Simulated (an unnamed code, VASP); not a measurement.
# Cross-check of HfTe2 between VASP and the unnamed code, part 2 of 3

Wanted: the spread between two codes on one cell, functional and k mesh. The cell is taken from a series of runs on this material, whose earlier steps may have relaxed, scaled, displaced or heated it; both programs get it as it stands.

VASP 6.6.1 and the unnamed code.

So far: Starting point; the unnamed code: zone-centre phonons, LDA.

**3. VASP: zone-centre phonons, LDA**

Level of this step: LDA; plane waves and PAW (Hf_pv, Te) (VASP).

The same cell, functional (in two slightly different forms), mesh and smearing now go to VASP, with its own data sets.

Lines of VASP's logs that name or quote its potential files are left out.

The input, INCAR:

```
SYSTEM = HfTe2
PREC = Accurate
ENCUT = 500
EDIFF = 1E-08
NELM = 120
ISMEAR = 0
SIGMA = 0.02
LREAL = .FALSE.
ALGO = Normal
GGA = CA
NBANDS = 17
LASPH = .TRUE.
LORBIT = 11
LWAVE = .FALSE.
LCHARG = .FALSE.
ISIF = 2
LDIPOL = .TRUE.
IDIPOL = 3
DIPOL = 0.5 0.5 0.323
LVHAR = .TRUE.
IBRION = 8
GGA_COMPAT = .FALSE.
EFERMI = MIDGAP
NELMDL = -8
KPAR = 2
```

The input, POSCAR:

```
HfTe2
1.0
    3.9159785178      0.0000000000      0.0000000000
   -1.9579892589      3.2925600749      0.0000000000
    0.0000000000      0.0000000000     31.0000000000
Hf Te
1 2
Direct
    0.3307913861      0.6615827721      0.3225806452
    0.6679376402      0.3358752805      0.3811009274
    0.6679376402      0.3358752805      0.2640603630
```

The input, KPOINTS:

```
Automatic mesh
0
Gamma
12 12 1
0 0 0
```

Potentials, in the order of the species: Hf_pv and Te (LDA family, release 64).

The run is started by

```bash
$ mpirun -np 2 vasp_std
```

The log of the run:

```text
[banner, memory and clock lines left out]
running    2 mpi-ranks, on    1 nodes
 distrk:  each k-point on    1 cores,    2 groups
 distr:  one band on    1 cores,    1 groups

 POSCAR found type information on POSCAR HfTe
 POSCAR found :  2 types and       3 ions
 LDA part: xc-table for (Slater(with rela. corr.)+CA(PZ))
 , standard interpolation
 POSCAR, INCAR and KPOINTS ok, starting setup
 FFT: planning ... GRIDC
 FFT: planning ... GRID_SOFT
 FFT: planning ... GRID
 WAVECAR not read
 entering main loop
       N       E                     dE             d eps       ncg     rms          rms(c)
DAV:   1     0.944436662029E+02    0.94444E+02   -0.85676E+03  1830   0.865E+02
DAV:   2    -0.111397899650E+02   -0.10558E+03   -0.10359E+03  1972   0.148E+02
DAV:   3    -0.208632190119E+02   -0.97234E+01   -0.96864E+01  2161   0.446E+01
DAV:   4    -0.211172675538E+02   -0.25405E+00   -0.25376E+00  2407   0.798E+00
DAV:   5    -0.211201124988E+02   -0.28449E-02   -0.28440E-02  2287   0.910E-01
DAV:   6    -0.211201942201E+02   -0.81721E-04   -0.81718E-04  2391   0.108E-01
DAV:   7    -0.211201956237E+02   -0.14036E-05   -0.14036E-05  2302   0.155E-02
DAV:   8    -0.211201956633E+02   -0.39658E-07   -0.39592E-07  2403   0.201E-03    0.423E+01
DAV:   9    -0.202290128872E+02    0.89118E+00   -0.31925E+00  1596   0.744E+00    0.305E+01
DAV:  10    -0.202123301519E+02    0.16683E-01   -0.17905E+00  1832   0.643E+00    0.117E+01
DAV:  11    -0.201053768400E+02    0.10695E+00   -0.45790E-01  1783   0.297E+00    0.821E-01
DAV:  12    -0.201044819761E+02    0.89486E-03   -0.36093E-02  1916   0.900E-01    0.103E+00
DAV:  13    -0.201045023832E+02   -0.20407E-04   -0.59714E-03  1756   0.382E-01    0.356E-01
DAV:  14    -0.201044801300E+02    0.22253E-04   -0.97604E-04  1704   0.158E-01    0.280E-01
[...]
DAV:  27    -0.201052624699E+02   -0.41851E-06   -0.20714E-09  1610   0.254E-04    0.254E-04
DAV:  28    -0.201052634440E+02   -0.97407E-06   -0.11577E-08  1297   0.249E-04    0.325E-04
DAV:  29    -0.201052637327E+02   -0.28868E-06   -0.21812E-09  1506   0.163E-04    0.366E-04
DAV:  30    -0.201052639092E+02   -0.17652E-06   -0.47030E-10  1445   0.917E-05    0.329E-04
DAV:  31    -0.201052639608E+02   -0.51565E-07    0.45527E-10  1411   0.523E-05    0.115E-04
DAV:  32    -0.201052639810E+02   -0.20242E-07    0.68343E-10  1176   0.388E-05    0.161E-05
DAV:  33    -0.201052639923E+02   -0.11256E-07    0.70986E-10  1247   0.269E-05    0.353E-05
DAV:  34    -0.201052639939E+02   -0.16571E-08    0.78330E-10   809   0.106E-05
   1 F= -.20105264E+02 E0= -.20105264E+02  d E =-.394484E-08
 Linear response reoptimize wavefunctions to high precision
DAV:   1    -0.201052639949E+02   -0.10139E-08    0.78661E-10  1250   0.775E-06
DAV:   2    -0.201052639950E+02   -0.30923E-10    0.78928E-10   791   0.249E-06
 Linear response DOF=           6
 Linear response progress:
  Degree of freedom:   1/  6
       N       E                     dE             d eps       ncg     rms          rms(c)
RMM:   1    -0.212132404107E+00   -0.21213E+00    0.47787E+00  2720   0.128E+01
RMM:   2    -0.220841814578E+00   -0.87094E-02   -0.39144E-02  3838   0.122E+00    0.580E-01
RMM:   3    -0.220609123861E+00    0.23269E-03   -0.22630E-03  5327   0.219E-01    0.270E-01
RMM:   4    -0.220350082676E+00    0.25904E-03   -0.20736E-04  5468   0.645E-02    0.170E-01
RMM:   5    -0.220137375563E+00    0.21271E-03   -0.33580E-05  5452   0.314E-02    0.218E-02
RMM:   6    -0.220115529030E+00    0.21847E-04   -0.26973E-06  5679   0.960E-03    0.587E-03
RMM:   7    -0.220115303398E+00    0.22563E-06    0.27829E-06  5814   0.312E-03    0.426E-03
RMM:   8    -0.220113851185E+00    0.14522E-05    0.46767E-06  5837   0.120E-03    0.139E-03
RMM:   9    -0.220112846493E+00    0.10047E-05    0.29437E-06  6033   0.562E-04    0.127E-04
RMM:  10    -0.220112711739E+00    0.13475E-06    0.11388E-06  5886   0.253E-04    0.541E-05
RMM:  11    -0.220112603320E+00    0.10842E-06    0.57637E-07  6148   0.135E-04    0.569E-05
RMM:  12    -0.220112555702E+00    0.47618E-07    0.36884E-07  6007   0.785E-05    0.512E-05
RMM:  13    -0.220112519344E+00    0.36358E-07    0.24194E-07  5993   0.488E-05    0.206E-05
RMM:  14    -0.220112455381E+00    0.63963E-07    0.13062E-07  5966   0.346E-05    0.289E-05
RMM:  15    -0.220112496398E+00   -0.41017E-07    0.86171E-08  5489   0.214E-05    0.138E-05
RMM:  16    -0.220112503992E+00   -0.75936E-08    0.59192E-08  4998   0.123E-05    0.177E-05
 first order change of Fermi-energy   0.34625E-03
 force on displaced ion       1 direction 1 :  -6.900  -0.000   0.000
 Linear response progress:
  Degree of freedom:   2/  6
       N       E                     dE             d eps       ncg     rms          rms(c)
RMM:   1    -0.211326384181E+00   -0.21133E+00    0.47905E+00  1576   0.129E+01
RMM:   2    -0.220200311933E+00   -0.88739E-02   -0.39255E-02  2236   0.122E+00    0.604E-01
RMM:   3    -0.219952071605E+00    0.24824E-03   -0.23397E-03  3086   0.221E-01    0.284E-01
RMM:   4    -0.219684735039E+00    0.26734E-03   -0.20885E-04  3158   0.654E-02    0.176E-01
RMM:   5    -0.219477008080E+00    0.20773E-03   -0.37119E-05  3144   0.320E-02    0.252E-02
RMM:   6    -0.219451854420E+00    0.25154E-04   -0.41002E-06  3347   0.103E-02    0.663E-03
[...]
RMM:   5    -0.253496560311E+00    0.18428E-04   -0.20840E-04  3209   0.770E-02    0.228E-01
RMM:   6    -0.253320357400E+00    0.17620E-03   -0.22787E-04  2723   0.610E-02    0.573E-02
RMM:   7    -0.253317202857E+00    0.31545E-05   -0.64174E-05  3142   0.293E-02    0.342E-02
RMM:   8    -0.253295514957E+00    0.21688E-04   -0.13284E-05  3148   0.942E-03    0.448E-02
RMM:   9    -0.253461142313E+00   -0.16563E-03   -0.21270E-05  2679   0.143E-02    0.501E-02
RMM:  10    -0.253464754030E+00   -0.36117E-05    0.67365E-06  3249   0.374E-03    0.345E-02
RMM:  11    -0.253468740929E+00   -0.39869E-05    0.45794E-06  3087   0.167E-03    0.286E-02
RMM:  12    -0.253497874495E+00   -0.29134E-04    0.18067E-06  2807   0.339E-03    0.204E-03
RMM:  13    -0.253507770256E+00   -0.98958E-05    0.26806E-06  2998   0.205E-03    0.170E-02
RMM:  14    -0.253511892932E+00   -0.41227E-05    0.30689E-06  3229   0.860E-04    0.102E-02
[...]
RMM:  18    -0.253518110818E+00    0.44395E-06    0.90218E-07  3169   0.281E-04    0.593E-04
RMM:  19    -0.253516396443E+00    0.17144E-05    0.35398E-07  3043   0.248E-04    0.349E-04
RMM:  20    -0.253515323147E+00    0.10733E-05    0.38544E-07  3151   0.129E-04    0.111E-04
RMM:  21    -0.253514857817E+00    0.46533E-06    0.22676E-07  3087   0.738E-05    0.730E-05
RMM:  22    -0.253514602401E+00    0.25542E-06    0.19182E-07  3115   0.425E-05    0.754E-05
RMM:  23    -0.253514523471E+00    0.78930E-07    0.74127E-08  3153   0.166E-05    0.292E-05
RMM:  24    -0.253514480334E+00    0.43136E-07    0.38480E-08  2968   0.113E-05    0.112E-05
RMM:  25    -0.253514471595E+00    0.87393E-08    0.19191E-08  2960   0.730E-06    0.136E-06
 first order change of Fermi-energy  -0.35739E-01
 force on displaced ion       1 direction 3 :   0.000  -0.001 -13.923
 Linear response progress:
  Degree of freedom:   4/  6
       N       E                     dE             d eps       ncg     rms          rms(c)
RMM:   1    -0.438712313850E-01   -0.43871E-01    0.43596E-02  6166   0.103E+00
RMM:   2    -0.446800944068E-01   -0.80886E-03   -0.21165E-03  4608   0.242E-01    0.267E-01
RMM:   3    -0.447680348215E-01   -0.87940E-04   -0.27224E-04  4379   0.883E-02    0.166E-01
RMM:   4    -0.449787390782E-01   -0.21070E-03   -0.10236E-04  4221   0.527E-02    0.827E-03
RMM:   5    -0.449637368701E-01    0.15002E-04   -0.53776E-06  4640   0.135E-02    0.501E-03
RMM:   6    -0.449514080430E-01    0.12329E-04   -0.80892E-07  4549   0.491E-03    0.294E-03
RMM:   7    -0.449492505644E-01    0.21575E-05   -0.71985E-08  4824   0.142E-03    0.147E-03
RMM:   8    -0.449488155200E-01    0.43504E-06    0.12681E-09  4960   0.442E-04    0.522E-04
RMM:   9    -0.449489258898E-01   -0.11037E-06   -0.46996E-11  4831   0.147E-04    0.226E-04
RMM:  10    -0.449490931292E-01   -0.16724E-06   -0.32717E-09  4775   0.731E-05    0.379E-05
RMM:  11    -0.449490803437E-01    0.12786E-07    0.15007E-10  5002   0.193E-05    0.214E-05
RMM:  12    -0.449490520249E-01    0.28319E-07    0.84473E-10  4502   0.857E-06    0.148E-05
RMM:  13    -0.449490481846E-01    0.38403E-08   -0.19665E-09  4694   0.388E-06    0.378E-06
 first order change of Fermi-energy   0.19321E-03
 force on displaced ion       2 direction 1 :  -2.532   0.022  -0.003
 Linear response progress:
  Degree of freedom:   5/  6
       N       E                     dE             d eps       ncg     rms          rms(c)
RMM:   1    -0.433046955325E-01   -0.43305E-01    0.40646E-02  3563   0.102E+00
RMM:   2    -0.441600439575E-01   -0.85535E-03   -0.20683E-03  2690   0.238E-01    0.264E-01
RMM:   3    -0.442525765752E-01   -0.92533E-04   -0.24997E-04  2512   0.854E-02    0.162E-01
RMM:   4    -0.444727622792E-01   -0.22019E-03   -0.10236E-04  2457   0.523E-02    0.834E-03
RMM:   5    -0.444586640424E-01    0.14098E-04   -0.49177E-06  2682   0.134E-02    0.512E-03
RMM:   6    -0.444484590687E-01    0.10205E-04   -0.57292E-07  2642   0.471E-03    0.318E-03
RMM:   7    -0.444455523155E-01    0.29068E-05   -0.10093E-07  2818   0.149E-03    0.219E-03
RMM:   8    -0.444451989670E-01    0.35335E-06   -0.19949E-08  2703   0.631E-04    0.612E-04
RMM:   9    -0.444452035483E-01   -0.45813E-08   -0.66617E-09  2779   0.191E-04    0.171E-04
 first order change of Fermi-energy   0.55629E+00
 force on displaced ion       2 direction 2 :   0.000  -2.062  -0.147
 Linear response progress:
  Degree of freedom:   6/  6
       N       E                     dE             d eps       ncg     rms          rms(c)
RMM:   1    -0.102851049092E+00   -0.10285E+00    0.42868E-03  3738   0.155E+00
RMM:   2    -0.777098518914E-01    0.25141E-01   -0.12666E-02  2877   0.515E-01    0.512E-01
RMM:   3    -0.749487471295E-01    0.27611E-02   -0.11285E-02  2736   0.335E-01    0.257E-01
RMM:   4    -0.737789509910E-01    0.11698E-02   -0.13432E-03  2188   0.133E-01    0.168E-01
RMM:   5    -0.738473442982E-01   -0.68393E-04   -0.10612E-04  2509   0.452E-02    0.380E-02
RMM:   6    -0.739250696461E-01   -0.77725E-04   -0.15443E-05  2746   0.157E-02    0.146E-02
RMM:   7    -0.739833704652E-01   -0.58301E-04   -0.31905E-06  2674   0.710E-03    0.503E-03
RMM:   8    -0.740097177204E-01   -0.26347E-04   -0.86908E-07  2582   0.299E-03    0.232E-03
RMM:   9    -0.740385047485E-01   -0.28787E-04   -0.91021E-07  2612   0.265E-03    0.145E-03
RMM:  10    -0.740687441418E-01   -0.30239E-04   -0.70382E-07  2505   0.204E-03    0.606E-04
RMM:  11    -0.740824694068E-01   -0.13725E-04   -0.52846E-07  2789   0.150E-03    0.464E-04
RMM:  12    -0.740955043922E-01   -0.13035E-04   -0.29329E-07  2590   0.109E-03    0.195E-04
RMM:  13    -0.740956196638E-01   -0.11527E-06   -0.17580E-07  2796   0.763E-04    0.168E-04
RMM:  14    -0.740961169665E-01   -0.49730E-06   -0.41078E-08  2804   0.350E-04    0.121E-04
RMM:  15    -0.740948329271E-01    0.12840E-05   -0.46642E-08  2761   0.337E-04    0.496E-05
RMM:  16    -0.740944203054E-01    0.41262E-06   -0.35698E-09  2783   0.858E-05    0.230E-05
RMM:  17    -0.740935173622E-01    0.90294E-06   -0.81742E-09  2733   0.109E-04    0.251E-05
RMM:  18    -0.740932939612E-01    0.22340E-06   -0.15875E-08  2730   0.311E-05    0.620E-06
RMM:  19    -0.740931475364E-01    0.14642E-06   -0.75124E-09  2591   0.220E-05    0.337E-06
RMM:  20    -0.740931424012E-01    0.51352E-08   -0.58936E-09  2503   0.927E-06    0.340E-06
 first order change of Fermi-energy   0.94287E+00
 force on displaced ion       2 direction 3 :  -0.000  -0.118  -8.454
 Linear response finished
```

**Rerun: the dipole correction in a response run**

The input of VASP's phonon run in step 3 combines linear response (IBRION = 8) with the dipole correction (LDIPOL). VASP doesn't warn of that, but in this version the combination can spoil the modes that move atoms along the normal. The modes show it: a free slab can be moved in any direction at no cost, so three of them must be zero, yet only two lie within 10 cm⁻¹ of zero.

The rerun leaves the dipole correction out. Changes to INCAR:

```diff
-LDIPOL = .TRUE.
-IDIPOL = 3
-DIPOL = 0.5 0.5 0.323
-LVHAR = .TRUE.
-KPAR = 2
+KPAR = 8
```

KPAR shares the k points among the ranks. The runs of the test:

| run | LDIPOL |
| --- | --- |
| first run | on |
| rerun | off |
| finite displacements | on |

The modes in cm⁻¹, with imaginary ones negative and each column sorted, so that a row need not be the same vibration throughout:

| no. | first run | rerun | finite displacements |
| --- | --- | --- | --- |
| 1 | -14.6 | -0.1 | 0.0 |
| 2 | -0.1 | 0.0 | 0.0 |
| 3 | 0.0 | 0.0 | 0.0 |
| 4 | 50.4 | 50.3 | 50.2 |
| 5 | 58.7 | 58.7 | 58.7 |
| 6 | 123.1 | 123.1 | 123.2 |
| 7 | 133.7 | 133.7 | 133.7 |
| 8 | 159.8 | 159.8 | 159.8 |
| 9 | 178.7 | 176.5 | 176.8 |

Finite displacements (IBRION = 6) are an independent check, and do work with the dipole correction. Row by row, the rerun and that check differ by at most 0.4 cm⁻¹. Differences are taken before rounding. The first run was on 2 MPI ranks of Intel Xeon Platinum 8375C at 2.90GHz (Ice Lake), shared host. The new runs used another build of VASP 6.6.1, on 8 MPI ranks of AMD EPYC (Zen 4) in a virtual machine, shared host.

Row by row, the first run and the rerun differ most at no. 1 (-14.6 against -0.1 cm⁻¹). The new values replace the first ones. The other numbers above are still those of the first settings.

(Continued in part 3 of 3.)

[Lines on the potential files, build, host, timing and source positions are cut from VASP's logs without a mark.]

[Logs are printed without paths, hosts, clocks, repeated set-up lines and the standing remarks that a program may print on its own settings, such as how far it seeks lower states.]

[Hosts, paths, dates, database ids (printed as entryN), source tags and the programs' standing remarks are cut or masked in the printed files.]

[VASP runs that did not converge can be left out without a line of their own.]
